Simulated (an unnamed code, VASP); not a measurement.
## Two plane-wave programs on As

```
As
1.0
     5.21034    0.00000    0.00000
     0.00000    5.21034    0.00000
     0.00000    0.00000    3.17236
As
4
Direct
  0.79741 0.79741 0.00000
  0.20259 0.20259 0.00000
  0.70259 0.29741 0.50000
  0.29741 0.70259 0.50000
```

Alike in both runs: task relaxation of cell and atoms; functional PBE; k mesh 4 × 4 × 6; occupations gaussian, width 0.1 eV; no spin polarisation.

|  | VASP | unnamed code |
| --- | --- | --- |
| version | VASP 6.6.1 | unnamed code |
| potentials or method | VASP PAW PBE potentials, release 64 (As), cutoff 600 eV | scalar-relativistic, plane waves, PAW |
| valence electrons in the cell | 20 | 60 |

VASP gave:

| Quantity | Value |
| --- | --- |
| gap on the k mesh at the Fermi level, each at its own relaxed structure (eV) | none |
| relaxed volume (Å³/atom) | 19.37 |
| relaxed cell length with the largest relative difference (Å) | 2.935 |

Task: Which values does the unnamed code return?

Result: gap on the k mesh at the Fermi level, each at its own relaxed structure (eV): none; relaxed volume (Å³/atom): 19.37; relaxed cell length with the largest relative difference (Å): 2.999.

A gap of «none» marks a metal or a gap that the smearing closes. VASP's potentials hold 20 valence electrons a cell and the unnamed code's 60, so a difference there can come from the potentials and not from the codes.

Noted on VASP's run: too few bands were computed for a metal, which may touch its energy and stress.

Run times:

|  | VASP | unnamed code |
| --- | --- | --- |
| wall time | not given | 38 s |
| run on | 1 core | 1 thread |
| processor | Intel Xeon Platinum 8259CL (Skylake/Cascade Lake) | Arm Neoverse N1 |
| launch command | `mpirun -np 1 vasp_std > vasp.out` | `dft run input.yaml --threads 1 --pin off --max-ram 2560MiB --backend cpu --events-out ev --progress --plain --runs-dir out` |

Each time is that of a single run on a shared host, so it is rough. The unnamed code's time covers its whole relaxation, of 5 steps. The unnamed code was a development build. These times show the scale of the cost.

A second look at the settings:

There is a warning in the output of the VASP run above:

```
Your highest band is occupied at some k-points! Unless you are
performing a calculation for an insulator or semiconductor, without
unoccupied bands, you have included TOO FEW BANDS!! Please increase
the parameter NBANDS in file INCAR to ensure that the highest band
is unoccupied at all k-points. It is always recommended to include
a few unoccupied bands to accelerate the convergence of
molecular-dynamics runs (even for insulators or semiconductors),
since the presence of unoccupied bands improves wavefunction
prediction and helps to suppress 'band-crossings'.
```

With 14 bands the highest one wasn't always empty. A run without an empty band can't tell whether further states should be occupied, and if they should, its results are off.

The run was repeated with this line in the INCAR, and nothing else changed:

```
NBANDS = 20
```

The warning no longer appears.

|  | first run | second run |
| --- | --- | --- |
| relaxed volume per atom (Å³) | 19.37 | 19.37 |
| relaxed length of the third cell vector (Å) | 2.935 | 2.935 |

Here the values hardly move, which could only be known by checking.

Both runs used VASP 6.6.1, the later one in a build with local bug fixes.
